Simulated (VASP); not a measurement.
Crystal: NaRuS3.

```xyz
5
Lattice="4.3615 0.0000 0.0000 0.0000 4.3615 0.0000 0.0000 0.0000 4.3814" Properties=species:S:1:pos:R:3 pbc="T T T"
Na    0.0000    0.0000    0.0000
Ru    2.1808    2.1808    2.1907
S     2.1808    2.1808    0.0000
S     2.1808    0.0000    2.1907
S     0.0000    2.1808    2.1907
```

| Item | Value |
| --- | --- |
| Program | VASP 6.6.1 |
| Task | relaxation of cell and atoms |
| Functional | PBE |
| Potentials or basis | VASP PAW PBE potentials, release 64 (Na_pv, Ru_pv, S) |
| Cutoff | 600 eV |
| k mesh | 4 × 4 × 4 |
| Occupations | gaussian, width 0.1 eV |
| Spin | no spin polarisation |

At the start: pressure 26.1 GPa; volume 16.67 Å³/atom.

Where does the relaxation end?

Over 3 steps the energy falls by 257.7 meV/atom and the volume is 20.55 Å³/atom (+23.3 %); space group Pm-3m (No. 221, to 0.1 Å) before and after.

Step by step:
| step | energy change (eV) | largest force (eV/Å) | pressure (GPa) | volume (Å³) |
| --- | --- | --- | --- | --- |
| 1 | 0.0000 | 0.0000 | 26.12 | 83.35 |
| 2 | -0.7427 | 0.0000 | -8.21 | 120.61 |
| 3 | -1.2885 | 0.0000 | -0.16 | 102.74 |

Final structure:
```
CELL_PARAMETERS angstrom
4.67961 0.00000 0.00000
0.00000 4.67961 0.00000
0.00000 0.00000 4.69176
ATOMIC_POSITIONS crystal
Na 0.00000 0.00000 0.00000
Ru 0.50000 0.50000 0.50000
S 0.50000 0.50000 0.00000
S 0.50000 0.00000 0.50000
S 0.00000 0.50000 0.50000
```

Caveat: the k points lie up to 0.34 Å⁻¹ apart in the final cell; the volume moved by over 15 % at a fixed basis, so the end points are rough; the highest band isn't always empty, so the run may have too few bands.

The PBE cell relaxation behind this (5 atoms in its input) took 63 s on one MPI rank of Intel Xeon 6975P-C (Granite Rapids). Command: `mpirun -np 1 vasp_std > vasp.out`. The host was shared with other jobs.

A second look at the settings:

The output of the VASP run above holds a warning:

```
Your highest band is occupied at some k-points! Unless you are
performing a calculation for an insulator or semiconductor, without
unoccupied bands, you have included TOO FEW BANDS!! Please increase
the parameter NBANDS in file INCAR to ensure that the highest band
is unoccupied at all k-points. It is always recommended to include
a few unoccupied bands to accelerate the convergence of
molecular-dynamics runs (even for insulators or semiconductors),
since the presence of unoccupied bands improves wavefunction
prediction and helps to suppress 'band-crossings'.
```

With 23 bands the highest one wasn't always empty. A run without an empty band can't tell whether further states should be occupied, and if they should, its results are off.

So the calculation was run again with this line in the INCAR, and nothing else changed:

```
NBANDS = 33
```

The warning no longer appears.

|  | first run | second run |
| --- | --- | --- |
| relaxed volume per atom (Å³) | 20.55 | 20.55 |
| relaxed length of the first cell vector (Å) | 4.680 | 4.680 |
| relaxed length of the third cell vector (Å) | 4.692 | 4.692 |

Here the values hardly move, which could only be known by checking.

Both runs used VASP 6.6.1, the later one in a build with local bug fixes. The second took 101 s on one core of an Intel Xeon 6975P-C, on a shared host.
